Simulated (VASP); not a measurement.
Runs of VASP 6.6.1 on Sr3O2. The structure is that of space group Pm-3m (No. 221), or close to it. The cells are those of the table. 

```tsv
task	cell	k mesh	cutoff (eV)	gap on the mesh (eV)	pressure (GPa)	relaxed volume (Å³/atom)
single point	a = 5.033 Å, 5 atoms	8 × 8 × 8	520	none	(a)	-
relaxation of cell and atoms	relaxed from a = 5.027 Å, 5 atoms	8 × 8 × 8	600	-	0.1	25.58
single point	a = 5.027 Å, 5 atoms	4 × 4 × 4	520	none	0.1	-
relaxation of cell and atoms	relaxed from a = 4.231 Å, 5 atoms	4 × 4 × 4	600	-	-0.1	25.04
```

Alike in all rows: level PBE; potentials or basis VASP PAW PBE potentials, release 64 (Sr_sv, O); no spin polarisation; smearing gaussian 0.1 eV.

Question: Estimate the missing entries.

Answer: (a) 0.2.

Caveats: some runs use coarse meshes; the bands computed are all filled at some k points, so no gap is given (some runs); the volume moved by over 15 % at a fixed basis, so the end points are rough (some runs).

A k mesh can miss the band edges, and the runs leave out spin-orbit coupling on Sr.

A gap of «none» marks levels without a gap at the run's occupations.

Wall-clock times with 5 atoms in the input: PBE single point (2 runs), 60 s to 2.1 min each; PBE cell relaxation (2 runs), 3.6 to 3.7 min each. They ran on one MPI rank of AMD EPYC 7R13 or Intel Xeon Platinum 8259CL (Skylake/Cascade Lake). The times give a sense of scale, and aren't a controlled comparison. The hosts were shared with other jobs.

Refining the calculation:

The output of some of the VASP runs behind these results holds a warning:

```
Your highest band is occupied at some k-points! Unless you are
performing a calculation for an insulator or semiconductor, without
unoccupied bands, you have included TOO FEW BANDS!! Please increase
the parameter NBANDS in file INCAR to ensure that the highest band
is unoccupied at all k-points. It is always recommended to include
a few unoccupied bands to accelerate the convergence of
molecular-dynamics runs (even for insulators or semiconductors),
since the presence of unoccupied bands improves wavefunction
prediction and helps to suppress 'band-crossings'.
```

With so few bands the highest one wasn't always empty. A run without an empty band can't tell whether further states should be occupied, and if they should, its results are off.

The runs in the next table were repeated with the change shown and all else as before. The warning no longer appears. No other runs are compared here.

| run | change | quantity | first run | second run |
| --- | --- | --- | --- | --- |
| Sr3O2, PBE, 4×4×4 mesh | NBANDS default → 35 | relaxed volume per atom (Å³) | 25.04 | 24.99 |
| Sr3O2, PBE, 8×8×8 mesh | NBANDS default → 35 | relaxed volume per atom (Å³) | 25.58 | 25.56 |

The values in the table hardly move, which could only be known by checking.

All runs used VASP 6.6.1, the later ones in a build with local bug fixes. The second runs took 84 s to 168 s each on one core of an Intel Xeon, on a shared host.

Launch command of the runs:

```sh
cat potpaw_PBE.64/Sr_sv/POTCAR potpaw_PBE.64/O/POTCAR > POTCAR
mpirun -np 1 vasp_std > vasp.out
```
